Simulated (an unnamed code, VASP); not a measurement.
## TePtS in two plane-wave programs

Aim: how closely do two programs agree when they are given the same cell, functional and k mesh? The cell is taken from a series of runs on this material, whose earlier steps may have relaxed, scaled, displaced or heated it; both programs get it as it stands.

Method: plane waves, with VASP 6.6.1 beside it; PBE, in the unnamed code.

## (1) Set-up

The cell holds 3 atoms: 1 Pt, 1 S and 1 Te. Cell: a = 4.001 Å, b = 3.859 Å, c = 30.000 Å, α = 90.0°, β = 90.0°, γ = 121.2°. Vacuum lies along c.

As a file:

```xyz
3
Lattice="4.0012 0.0000 0.0000 -2.0006 3.3002 0.0000 0.0000 0.0000 30.0000" Properties=species:S:1:pos:R:3
Pt    0.0000    0.0112   10.0404
S     0.0000    2.2208   11.1890
Te    2.0006    1.0681    8.6706
```

## (2) VASP: zone-centre phonons, PBE, pair 1

Second derivatives magnify differences that forces hide, and they need a tight electronic threshold.

Lines of VASP's logs that name or quote its potential files are left out.

Input file INCAR:

```
SYSTEM = TePtS
PREC = Accurate
ENCUT = 500
EDIFF = 1E-08
NELM = 120
ISMEAR = 0
SIGMA = 0.01
LREAL = .FALSE.
ALGO = Normal
GGA = PE
NBANDS = 17
LASPH = .TRUE.
LORBIT = 11
LWAVE = .FALSE.
LCHARG = .FALSE.
ISIF = 2
LDIPOL = .TRUE.
IDIPOL = 3
DIPOL = 0.5 0.5 0.332
LVHAR = .TRUE.
IBRION = 8
GGA_COMPAT = .FALSE.
EFERMI = MIDGAP
NELMDL = -8
KPAR = 2
```

Input file POSCAR:

```
TePtS
1.0
    4.0012332127      0.0000000000      0.0000000000
   -2.0006166064      3.3001615320      0.0000000000
    0.0000000000      0.0000000000     30.0000000000
Pt S Te
1 1 1
Direct
    0.0017000450      0.0034000900      0.3346802975
    0.3364709930      0.6729419861      0.3729673668
    0.6618289618      0.3236579237      0.2890190025
```

Input file KPOINTS:

```
Automatic mesh
0
Gamma
9 9 1
0 0 0
```

Potentials, in the order of the species: Pt, S and Te (PBE family, release 64).

The run is started by

```
$ mpirun -np 2 vasp_std
```

Numbers of over 12 decimals in the logs are rounded to 6 here.

Log:

```text
[banner, memory and clock lines left out]
running    2 mpi-ranks, on    1 nodes
 distrk:  each k-point on    1 cores,    2 groups
 distr:  one band on    1 cores,    1 groups

 POSCAR found type information on POSCAR PtS Te
 POSCAR found :  3 types and       3 ions
 LDA part: xc-table for (Slater+PW92), standard interpolation
 POSCAR, INCAR and KPOINTS ok, starting setup
 FFT: planning ... GRIDC
 FFT: planning ... GRID_SOFT
 FFT: planning ... GRID
 WAVECAR not read
 entering main loop
       N       E                     dE             d eps       ncg     rms          rms(c)
DAV:   1     0.168087625453E+03    0.16809E+03   -0.64035E+03   850   0.859E+02
DAV:   2     0.586381426185E+01   -0.16222E+03   -0.15393E+03  1443   0.151E+02
DAV:   3    -0.147734554058E+02   -0.20637E+02   -0.20448E+02  1079   0.683E+01
DAV:   4    -0.151747065432E+02   -0.40125E+00   -0.40020E+00  1191   0.116E+01
DAV:   5    -0.151832084614E+02   -0.85019E-02   -0.85001E-02  1273   0.167E+00
DAV:   6    -0.151834573631E+02   -0.24890E-03   -0.24890E-03  1239   0.228E-01
DAV:   7    -0.151834590761E+02   -0.17130E-05   -0.17130E-05  1290   0.200E-02
DAV:   8    -0.151834591170E+02   -0.40843E-07   -0.40791E-07  1239   0.262E-03    0.127E+01
DAV:   9    -0.143487139857E+02    0.83475E+00   -0.57906E+00  1165   0.217E+01    0.864E+00
DAV:  10    -0.141938242371E+02    0.15489E+00   -0.19390E+00  1022   0.114E+01    0.353E+00
DAV:  11    -0.141389067861E+02    0.54917E-01   -0.20090E-01  1172   0.348E+00    0.732E-01
DAV:  12    -0.141357835321E+02    0.31233E-02   -0.33624E-02  1137   0.147E+00    0.404E-01
DAV:  13    -0.141357988001E+02   -0.15268E-04   -0.29766E-03  1240   0.388E-01    0.214E-01
DAV:  14    -0.141360300029E+02   -0.23120E-03   -0.12663E-03  1049   0.176E-01    0.101E-01
[...]
DAV:  25    -0.141363251581E+02   -0.66933E-06   -0.11920E-08   884   0.379E-04    0.196E-04
DAV:  26    -0.141363255988E+02   -0.44074E-06   -0.49073E-09   866   0.184E-04    0.220E-04
DAV:  27    -0.141363258409E+02   -0.24203E-06   -0.32336E-09   859   0.213E-04    0.999E-05
DAV:  28    -0.141363259343E+02   -0.93415E-07   -0.12960E-10   901   0.845E-05    0.557E-05
DAV:  29    -0.141363259942E+02   -0.59939E-07   -0.14347E-10   855   0.596E-05    0.236E-05
DAV:  30    -0.141363260139E+02   -0.19703E-07    0.13238E-10   793   0.384E-05    0.194E-05
DAV:  31    -0.141363260255E+02   -0.11578E-07    0.23520E-10   831   0.255E-05    0.992E-06
DAV:  32    -0.141363260283E+02   -0.28003E-08    0.33177E-10   826   0.106E-05
   1 F= -.14136326E+02 E0= -.14136326E+02  d E =0.000000E+00
 Linear response reoptimize wavefunctions to high precision
DAV:   1    -0.141363260316E+02   -0.33228E-08    0.30733E-10   792   0.976E-06
DAV:   2    -0.141363260316E+02    0.39108E-10    0.31773E-10   996   0.236E-06
 Linear response DOF=           9
 Linear response progress:
  Degree of freedom:   1/  9
       N       E                     dE             d eps       ncg     rms          rms(c)
RMM:   1    -0.255101277516E+00   -0.25510E+00   -0.25753E-01  2555   0.333E+00
RMM:   2    -0.248931099950E+00    0.61702E-02   -0.73779E-03  2144   0.523E-01    0.206E-01
RMM:   3    -0.248829304009E+00    0.10180E-03   -0.37374E-04  2111   0.124E-01    0.128E-01
RMM:   4    -0.249359406277E+00   -0.53010E-03   -0.63006E-04  2220   0.143E-01    0.210E-02
RMM:   5    -0.249309033984E+00    0.50372E-04   -0.39277E-05  2219   0.388E-02    0.982E-03
RMM:   6    -0.249299368526E+00    0.96655E-05   -0.11873E-05  2335   0.182E-02    0.233E-03
RMM:   7    -0.249289538110E+00    0.98304E-05   -0.13820E-06  2423   0.717E-03    0.145E-03
RMM:   8    -0.249280972187E+00    0.85659E-05   -0.16305E-07  2371   0.195E-03    0.383E-04
RMM:   9    -0.249278193023E+00    0.27792E-05   -0.12126E-07  2477   0.884E-04    0.218E-04
RMM:  10    -0.249279154388E+00   -0.96137E-06   -0.15962E-07  2457   0.517E-04    0.405E-05
RMM:  11    -0.249279369260E+00   -0.21487E-06   -0.24030E-08  2518   0.129E-04    0.193E-05
[...]
RMM:   9    -0.100349476638E+00   -0.81361E-07    0.67383E-09  2516   0.146E-04    0.692E-05
RMM:  10    -0.100349342166E+00    0.13447E-06    0.43254E-08  2470   0.965E-05    0.149E-05
RMM:  11    -0.100349382798E+00   -0.40633E-07    0.15616E-08  2615   0.265E-05    0.889E-06
RMM:  12    -0.100349416620E+00   -0.33821E-07   -0.75100E-09  2559   0.134E-05    0.612E-06
RMM:  13    -0.100349429857E+00   -0.13238E-07    0.14409E-08  2461   0.130E-05    0.129E-06
RMM:  14    -0.100349426671E+00    0.31869E-08    0.83277E-09  2456   0.807E-06    0.523E-07
 first order change of Fermi-energy  -0.57391E-03
 force on displaced ion       2 direction 1 :  -4.381   0.003  -0.001
 Linear response progress:
  Degree of freedom:   5/  9
       N       E                     dE             d eps       ncg     rms          rms(c)
RMM:   1    -0.101344090556E+00   -0.10134E+00    0.24533E-02  2040   0.200E+00
RMM:   2    -0.995639064648E-01    0.17802E-02   -0.28205E-03  1404   0.317E-01    0.140E-01
RMM:   3    -0.996172006402E-01   -0.53294E-04   -0.12301E-04  1375   0.701E-02    0.743E-02
RMM:   4    -0.997550831721E-01   -0.13788E-03   -0.41604E-05  1435   0.370E-02    0.124E-02
RMM:   5    -0.997563137087E-01   -0.12305E-05   -0.38852E-06  1528   0.105E-02    0.566E-03
[...]
RMM:   7    -0.126545656257E+00   -0.11282E-03   -0.48363E-06  1532   0.102E-02    0.589E-03
RMM:   8    -0.126585600652E+00   -0.39944E-04   -0.22186E-06  1539   0.690E-03    0.257E-03
RMM:   9    -0.126604622128E+00   -0.19021E-04   -0.40256E-07  1538   0.230E-03    0.142E-03
RMM:  10    -0.126650861212E+00   -0.46239E-04   -0.16439E-06  1530   0.363E-03    0.845E-04
RMM:  11    -0.126669851209E+00   -0.18990E-04   -0.57216E-07  1573   0.192E-03    0.318E-04
RMM:  12    -0.126680198469E+00   -0.10347E-04   -0.11408E-06  1563   0.104E-03    0.208E-04
RMM:  13    -0.126682042962E+00   -0.18445E-05    0.12794E-06  1653   0.980E-04    0.932E-05
RMM:  14    -0.126682870846E+00   -0.82788E-06    0.11572E-07  1635   0.460E-04    0.528E-05
RMM:  15    -0.126682347880E+00    0.52297E-06   -0.42511E-07  1631   0.247E-04    0.371E-05
RMM:  16    -0.126681070091E+00    0.12778E-05    0.51962E-08  1663   0.218E-04    0.178E-05
RMM:  17    -0.126680325754E+00    0.74434E-06    0.26146E-07  1618   0.929E-05    0.142E-05
RMM:  18    -0.126679780808E+00    0.54495E-06    0.66387E-08  1612   0.646E-05    0.422E-06
RMM:  19    -0.126679592323E+00    0.18848E-06    0.35212E-08  1579   0.364E-05    0.265E-06
RMM:  20    -0.126679585121E+00    0.72020E-08    0.46712E-08  1495   0.137E-05    0.932E-07
 first order change of Fermi-energy  -0.11289E+01
 force on displaced ion       2 direction 3 :   0.000  -0.195  -7.874
 Linear response progress:
  Degree of freedom:   7/  9
       N       E                     dE             d eps       ncg     rms          rms(c)
RMM:   1    -0.416407774303E-01   -0.41641E-01    0.33879E-02  3472   0.105E+00
RMM:   2    -0.413613653260E-01    0.27941E-03   -0.18296E-03  2365   0.221E-01    0.931E-02
RMM:   3    -0.412969664078E-01    0.64399E-04   -0.81996E-05  2256   0.564E-02    0.602E-02
RMM:   4    -0.412415115154E-01    0.55455E-04   -0.17131E-05  2399   0.341E-02    0.783E-03
RMM:   5    -0.412334863708E-01    0.80251E-05    0.54637E-07  2473   0.719E-03    0.442E-03
RMM:   6    -0.412266562392E-01    0.68301E-05   -0.40324E-07  2451   0.306E-03    0.118E-03
RMM:   7    -0.412263167203E-01    0.33952E-06   -0.17969E-08  2488   0.814E-04    0.645E-04
RMM:   8    -0.412262773942E-01    0.39326E-07    0.37467E-08  2502   0.377E-04    0.301E-04
RMM:   9    -0.412262354501E-01    0.41944E-07    0.31402E-08  2496   0.149E-04    0.105E-04
RMM:  10    -0.412262231832E-01    0.12267E-07    0.10871E-09  2510   0.827E-05    0.136E-05
RMM:  11    -0.412262457645E-01   -0.22581E-07    0.23176E-08  2579   0.232E-05    0.492E-06
RMM:  12    -0.412262684188E-01   -0.22654E-07    0.16137E-08  2509   0.117E-05    0.203E-06
RMM:  13    -0.412262705729E-01   -0.21541E-08    0.10391E-08  2550   0.512E-06    0.706E-07
 first order change of Fermi-energy  -0.61985E-03
 force on displaced ion       3 direction 1 :  -7.924   0.002  -0.000
 Linear response progress:
  Degree of freedom:   8/  9
       N       E                     dE             d eps       ncg     rms          rms(c)
RMM:   1    -0.409176372049E-01   -0.40918E-01    0.30288E-02  2115   0.104E+00
RMM:   2    -0.406267587956E-01    0.29088E-03   -0.17390E-03  1433   0.217E-01    0.903E-02
RMM:   3    -0.405596080750E-01    0.67151E-04   -0.86622E-05  1404   0.553E-02    0.578E-02
RMM:   4    -0.405007039307E-01    0.58904E-04   -0.29068E-05  1472   0.334E-02    0.917E-03
RMM:   5    -0.404922811506E-01    0.84228E-05   -0.40116E-06  1527   0.108E-02    0.518E-03
RMM:   6    -0.404884150612E-01    0.38661E-05   -0.89470E-07  1510   0.457E-03    0.280E-03
RMM:   7    -0.404847968802E-01    0.36182E-05   -0.13495E-07  1517   0.203E-03    0.817E-04
RMM:   8    -0.404846591251E-01    0.13776E-06   -0.23744E-09  1540   0.648E-04    0.388E-04
RMM:   9    -0.404845054853E-01    0.15364E-06    0.10171E-09  1528   0.283E-04    0.120E-04
RMM:  10    -0.404844747138E-01    0.30772E-07    0.12129E-08  1555   0.859E-05    0.722E-05
RMM:  11    -0.404844671004E-01    0.76134E-08    0.10080E-08  1527   0.741E-05    0.136E-05
 first order change of Fermi-energy  -0.19902E+00
 force on displaced ion       3 direction 2 :   0.000  -8.201  -0.269
 Linear response progress:
  Degree of freedom:   9/  9
       N       E                     dE             d eps       ncg     rms          rms(c)
RMM:   1    -0.766264427867E-01   -0.76626E-01    0.19367E-02  2334   0.113E+00
RMM:   2    -0.727713208810E-01    0.38551E-02   -0.27634E-03  1511   0.314E-01    0.224E-01
RMM:   3    -0.707587907544E-01    0.20125E-02   -0.11898E-02  1581   0.398E-01    0.207E-01
RMM:   4    -0.690939313576E-01    0.16649E-02   -0.13220E-03  1497   0.163E-01    0.841E-02
RMM:   5    -0.689919138233E-01    0.10202E-03   -0.33364E-04  1518   0.802E-02    0.319E-02
RMM:   6    -0.690938562611E-01   -0.10194E-03   -0.16337E-05  1533   0.217E-02    0.181E-02
RMM:   7    -0.691727296094E-01   -0.78873E-04   -0.50950E-06  1538   0.108E-02    0.609E-03
RMM:   8    -0.692099703918E-01   -0.37241E-04   -0.12631E-06  1532   0.552E-03    0.429E-03
RMM:   9    -0.692478114078E-01   -0.37841E-04   -0.11787E-06  1548   0.449E-03    0.182E-03
RMM:  10    -0.692963236509E-01   -0.48512E-04   -0.12098E-06  1536   0.342E-03    0.918E-04
RMM:  11    -0.693193364292E-01   -0.23013E-04   -0.59003E-07  1608   0.243E-03    0.336E-04
RMM:  12    -0.693287621739E-01   -0.94257E-05    0.75346E-07  1564   0.874E-04    0.216E-04
RMM:  13    -0.693321643008E-01   -0.34021E-05   -0.71039E-07  1646   0.847E-04    0.128E-04
RMM:  14    -0.693313306892E-01    0.83361E-06    0.23028E-07  1646   0.526E-04    0.759E-05
[...]
RMM:  19    -0.693287514400E-01    0.12072E-06    0.25479E-08  1600   0.264E-05    0.556E-06
RMM:  20    -0.693286423530E-01    0.10909E-06   -0.30999E-09  1587   0.258E-05    0.234E-06
RMM:  21    -0.693286705006E-01   -0.28148E-07    0.11152E-09  1468   0.107E-05    0.137E-06
RMM:  22    -0.693287263650E-01   -0.55864E-07   -0.12632E-09  1464   0.914E-06    0.119E-06
RMM:  23    -0.693287727702E-01   -0.46405E-07   -0.48969E-09  1456   0.703E-06    0.131E-06
RMM:  24    -0.693288046822E-01   -0.31912E-07   -0.39373E-09  1424   0.649E-06    0.481E-07
RMM:  25    -0.693288201633E-01   -0.15481E-07   -0.36807E-09  1367   0.608E-06    0.401E-07
RMM:  26    -0.693288263682E-01   -0.62049E-08   -0.23742E-09  1362   0.595E-06    0.220E-07
 first order change of Fermi-energy   0.52715E+00
 force on displaced ion       3 direction 3 :   0.000  -0.275  -9.441
 Linear response finished
```

Parts of OUTCAR (step 2):

```text
ion  position               nearest neighbor table
   1  0.002  0.003  0.335-   2 2.49   2 2.55   2 2.55   3 2.63   3 2.64   3 2.64
   2  0.336  0.673  0.373-   1 2.49   1 2.55   1 2.55
   3  0.662  0.324  0.289-   1 2.63   1 2.64   1 2.64

  LATTYP: Found a base centered orthorhombic cell.
 ALAT       =     4.0012332127
 B/A-ratio  =     1.6495721977
 C/A-ratio  =     7.4976884388

 Subroutine GETGRP returns: Found  2 space group operations
 (whereof  2 operations were pure point group operations)

The static configuration has the point symmetry C_1h.

 Found     25 irreducible k-points:

   k-points           NKPTS =     25   k-points in BZ     NKDIM =     25   number of bands    NBANDS=     17

   dimension x,y,z NGX =    30 NGY =   28 NGZ =  224
   dimension x,y,z NGXF=    60 NGYF=   56 NGZF=  448

   ENCUT  =  500.0 eV  36.75 Ry    6.06 a.u.   7.30  7.04 54.70*2*pi/ulx,y,z

   NELECT =      22.0000    total number of electrons

 k-points in reciprocal lattice and weights: Automatic mesh
   0.00000000  0.00000000  0.00000000       0.012
   0.11111111  0.00000000  0.00000000       0.049
   0.22222222  0.00000000  0.00000000       0.049
   0.33333333  0.00000000  0.00000000       0.049
   0.44444444  0.00000000  0.00000000       0.049
   0.00000000  0.11111111  0.00000000       0.025
   0.11111111  0.11111111  0.00000000       0.049
   0.22222222  0.11111111  0.00000000       0.049
   0.33333333  0.11111111  0.00000000       0.049
[...]
0.00000000  0.44444444  0.00000000       0.025
   0.11111111  0.44444444  0.00000000       0.025

 dipolmoment           0.000000      0.000000      0.106683 electrons x Angstroem

 average (electrostatic) potential at core
       1 -77.7100       2 -94.7735       3 -98.0288

  Total       -2.6060768     -0.7595258     -0.0874304      0.0000000     -0.0050564      0.0000000
  in kB      -10.5401667     -3.0718698     -0.3536086      0.0000000     -0.0204504      0.0000000
  external PRESSURE =      -4.6552150 kB  Pullay stress =       0.0000000 kB

  energy-cutoff  :      500.00
  volume of cell :      396.14
      direct lattice vectors                 reciprocal lattice vectors
     4.001233213  0.000000000  0.000000000     0.249922948  0.151507735  0.000000000
    -2.000616606  3.300161532  0.000000000     0.000000000  0.303015471  0.000000000
     0.000000000  0.000000000 30.000000000     0.000000000  0.000000000  0.033333333

 POSITION                                       TOTAL-FORCE (eV/Angst)
 -----------------------------------------------------------------------------------
     -0.00000      0.01122     10.04041        -0.000000      0.000294     -0.000186
     -0.00000      2.22082     11.18902         0.000000     -0.002259     -0.027017
      2.00062      1.06812      8.67057        -0.000000      0.001964      0.027203
 -----------------------------------------------------------------------------------
    total drift:                                0.000003      0.000058     -0.000194

 Eigenvectors and eigenvalues of the dynamical matrix
 ----------------------------------------------------

   1 f  =    8.245234 THz    51.806331 2PiTHz  275.031389 cm-1    34.099531 meV
             X         Y         Z           dx          dy          dz
     -0.000000  0.011221 10.040409     0.000000   -0.035423   -0.364024
     -0.000000  2.220817 11.189021    -0.000000    0.084615    0.926855
      2.000617  1.068123  8.670570    -0.000000    0.001340   -0.003322

   2 f  =    7.009055 THz    44.039190 2PiTHz  233.796901 cm-1    28.987108 meV
             X         Y         Z           dx          dy          dz
     -0.000000  0.011221 10.040409     0.000000   -0.393361    0.019473
     -0.000000  2.220817 11.189021    -0.000000    0.913953   -0.090779
      2.000617  1.068123  8.670570    -0.000000    0.028071    0.023454

   3 f  =    6.182214 THz    38.843998 2PiTHz  206.216471 cm-1    25.567572 meV
             X         Y         Z           dx          dy          dz
     -0.000000  0.011221 10.040409    -0.423594   -0.000000   -0.000000
     -0.000000  2.220817 11.189021     0.903067    0.000000   -0.000000
      2.000617  1.068123  8.670570     0.070972    0.000000    0.000000

   4 f  =    5.266265 THz    33.088920 2PiTHz  175.663699 cm-1    21.779513 meV
             X         Y         Z           dx          dy          dz
     -0.000000  0.011221 10.040409     0.000000   -0.118314   -0.531934
     -0.000000  2.220817 11.189021     0.000000   -0.085753   -0.203066
      2.000617  1.068123  8.670570    -0.000000    0.189208    0.786549

   5 f  =    4.930983 THz    30.982283 2PiTHz  164.479903 cm-1    20.392900 meV
             X         Y         Z           dx          dy          dz
     -0.000000  0.011221 10.040409    -0.000000    0.529380   -0.129211
     -0.000000  2.220817 11.189021    -0.000000    0.244447   -0.051018
      2.000617  1.068123  8.670570     0.000000   -0.776918    0.192617

   6 f  =    4.857122 THz    30.518200 2PiTHz  162.016164 cm-1    20.087435 meV
             X         Y         Z           dx          dy          dz
     -0.000000  0.011221 10.040409    -0.520333   -0.000000    0.000000
     -0.000000  2.220817 11.189021    -0.306704   -0.000000    0.000000
      2.000617  1.068123  8.670570     0.796986    0.000000   -0.000000

   7 f/i=    0.000496 THz     0.003115 2PiTHz    0.016538 cm-1     0.002050 meV
             X         Y         Z           dx          dy          dz
     -0.000000  0.011221 10.040409     0.741499    0.000000    0.000000
     -0.000000  2.220817 11.189021     0.300669    0.000000    0.000000
      2.000617  1.068123  8.670570     0.599814    0.000000    0.000000

   8 f/i=    0.000825 THz     0.005186 2PiTHz    0.027531 cm-1     0.003413 meV
             X         Y         Z           dx          dy          dz
     -0.000000  0.011221 10.040409    -0.000000    0.741464    0.001623
     -0.000000  2.220817 11.189021    -0.000000    0.300697    0.000661
      2.000617  1.068123  8.670570    -0.000000    0.599839    0.001289

   9 f/i=    0.104415 THz     0.656060 2PiTHz    3.482916 cm-1     0.431826 meV
             X         Y         Z           dx          dy          dz
     -0.000000  0.011221 10.040409     0.000000   -0.001289    0.753297
     -0.000000  2.220817 11.189021     0.000000   -0.002009    0.298095
      2.000617  1.068123  8.670570     0.000000   -0.001026    0.586239

 ELASTIC MODULI CONTR FROM IONIC RELAXATION (kBar)
 Direction    XX          YY          ZZ          XY          YZ          ZX
 --------------------------------------------------------------------------------
 XX        -122.4843    -73.1540   -112.0374      0.0000     40.5583     -0.0000
 YY         -73.1540   -139.3910   -116.3836      0.0000    -64.4013      0.0000
 ZZ        -112.0374   -116.3836   -131.7181      0.0000     -2.8196      0.0000
 XY           0.0000      0.0000      0.0000    -25.3841      0.0000     41.5815
 YZ          40.5583    -64.4013     -2.8196      0.0000   -110.4336      0.0000
 ZX          -0.0000      0.0000      0.0000     41.5815      0.0000    -81.7880
 --------------------------------------------------------------------------------

 vacuum level on the upper side and lower side of the slab         2.787         1.325
```

The gap is read on the k-mesh alone, so it is an upper bound where the band edges lie off the mesh. Energies printed during the response cycles are not total energies of the cell.

## Rerun: the dipole correction in a response run

The input of VASP's phonon run in step 2 combines linear response (IBRION = 8) with the dipole correction (LDIPOL). VASP doesn't warn of that, but in this version the combination can spoil the modes that move atoms along the normal.

The rerun leaves the dipole correction out. Changes to INCAR:

```diff
-LDIPOL = .TRUE.
-IDIPOL = 3
-DIPOL = 0.5 0.5 0.332
-LVHAR = .TRUE.
-KPAR = 2
+KPAR = 8
```

KPAR shares the k points among the ranks. The runs of the test:

| run | LDIPOL |
| --- | --- |
| first run | on |
| rerun | off |
| finite displacements | on |

The modes in cm⁻¹, with imaginary ones negative and each column sorted, so that a row need not be the same vibration throughout:

| no. | first run | rerun | finite displacements |
| --- | --- | --- | --- |
| 1 | -3.5 | 0.0 | -0.1 |
| 2 | 0.0 | 0.0 | 0.0 |
| 3 | 0.0 | 0.0 | 0.0 |
| 4 | 162.0 | 162.0 | 162.0 |
| 5 | 164.5 | 164.5 | 164.5 |
| 6 | 175.7 | 176.3 | 176.1 |
| 7 | 206.2 | 206.2 | 206.2 |
| 8 | 233.8 | 233.9 | 233.8 |
| 9 | 275.0 | 273.8 | 273.9 |

Finite displacements (IBRION = 6) are an independent check, and do work with the dipole correction. Row by row, the rerun and that check differ by at most 0.2 cm⁻¹. The first run was on 2 MPI ranks of Intel Xeon 6975P-C (Granite Rapids), shared host. The new runs used another build of VASP 6.6.1, on 8 MPI ranks of AMD EPYC (Zen 4) in a virtual machine, shared host.

Row by row, the first run and the rerun differ by at most 3.5 cm⁻¹. The other numbers above are still those of the first settings.

[end of part 1 of 3]

[Lines on the potential files, build, host, timing and source positions are cut from VASP's logs without a mark.]

[Logs are printed without paths, hosts, clocks, repeated set-up lines and the standing remarks that a program may print on its own settings, such as how far it seeks lower states.]

[Hosts, paths, dates, database ids (printed as entryN), source tags and the programs' standing remarks are cut or masked in the printed files.]

[VASP runs that did not converge can be left out without a line of their own.]
